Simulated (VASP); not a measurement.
Input of a VASP 6.6.1 run:

The input INCAR:

```
SYSTEM = CsMgBiO3
PREC = Accurate ; ENCUT = 600
EDIFF = 1E-6 ; ISMEAR = 0
SIGMA = 0.01 ; LREAL = .FALSE.
LASPH = .TRUE. ; NELM = 120
ALGO = Normal ; ISIF = 2
LWAVE = .FALSE. ; LCHARG = .FALSE.
GGA = PE ; NBANDS = 35
GGA_COMPAT = .FALSE.
```

Contents of KPOINTS:

```
Automatic mesh
0
G
  4 4 4
  0 0 0
```

File POSCAR:

```
CsMgBiO3
1.0
    3.2305170000      1.8651400000      3.7970090000
   -3.2305170000      1.8651400000      3.7970090000
    0.0000000000     -3.7302800000      3.7970090000
Cs Mg Bi O
1 1 1 3
Direct
    0.9172820000      0.9172820000      0.9172820000
    0.3021920000      0.3021920000      0.3021920000
    0.5652990000      0.5652990000      0.5652990000
    0.4913920000      0.9822380000      0.4913920000
    0.4913920000      0.4913920000      0.9822380000
    0.9822380000      0.4913920000      0.4913920000
```

Potentials or basis: VASP PAW PBE potentials, release 64 (Cs_sv, Mg_sv, Bi_d, O).

Command:

```sh
$ cat potpaw_PBE.64/Cs_sv/POTCAR potpaw_PBE.64/Mg_sv/POTCAR potpaw_PBE.64/Bi_d/POTCAR potpaw_PBE.64/O/POTCAR > POTCAR
$ mpirun -np 1 vasp_std > vasp.out
```

Predict the band gap on the k mesh.

2.56 eV, direct.

Predict the pressure.

0.2 GPa.

Forces in eV/Å, atoms in the order of the input:
```
Cs   0.000  0.000 -0.049
Mg   0.000  0.000  0.044
Bi   0.000  0.000  0.281
O    0.124 -0.072 -0.092
O    0.000  0.143 -0.092
O   -0.124 -0.072 -0.092
```

Caveat: the cutoff is under 1.25 times the usual one of these potentials, so pressure, stress and relaxed cells hold a basis-set (Pulay) error; spin-orbit coupling is left out, which moves the levels of the heavy elements. A k mesh can miss the band edges.

Refining the calculation:

There is a fault in the input of the VASP run above. ENCUT = 600 eV leaves little margin over the default cutoff (ENMAX) of the Mg_sv potential. An incomplete basis shows most in the stress, where it acts as a false pressure (Pulay stress), and so also in a relaxed cell. The usual choice for stresses is about 1.3 times the largest ENMAX.

So the calculation was run again with this line in the INCAR, all else as before:

```
ENCUT = 650
```

|  | first run | second run |
| --- | --- | --- |
| pressure (GPa) | 0.21 | 0.14 |
| gap on the k mesh (eV) | 2.56 | 2.56 |
| largest force on an atom (eV/Å) | 0.281 | 0.282 |

Here the changes are small in absolute terms, which could only be known by checking.

Both runs used VASP 6.6.1, the later one in a build with local bug fixes that don't change this comparison. The second took 63 s on one core of an Intel Xeon 6975P-C, on a shared host.
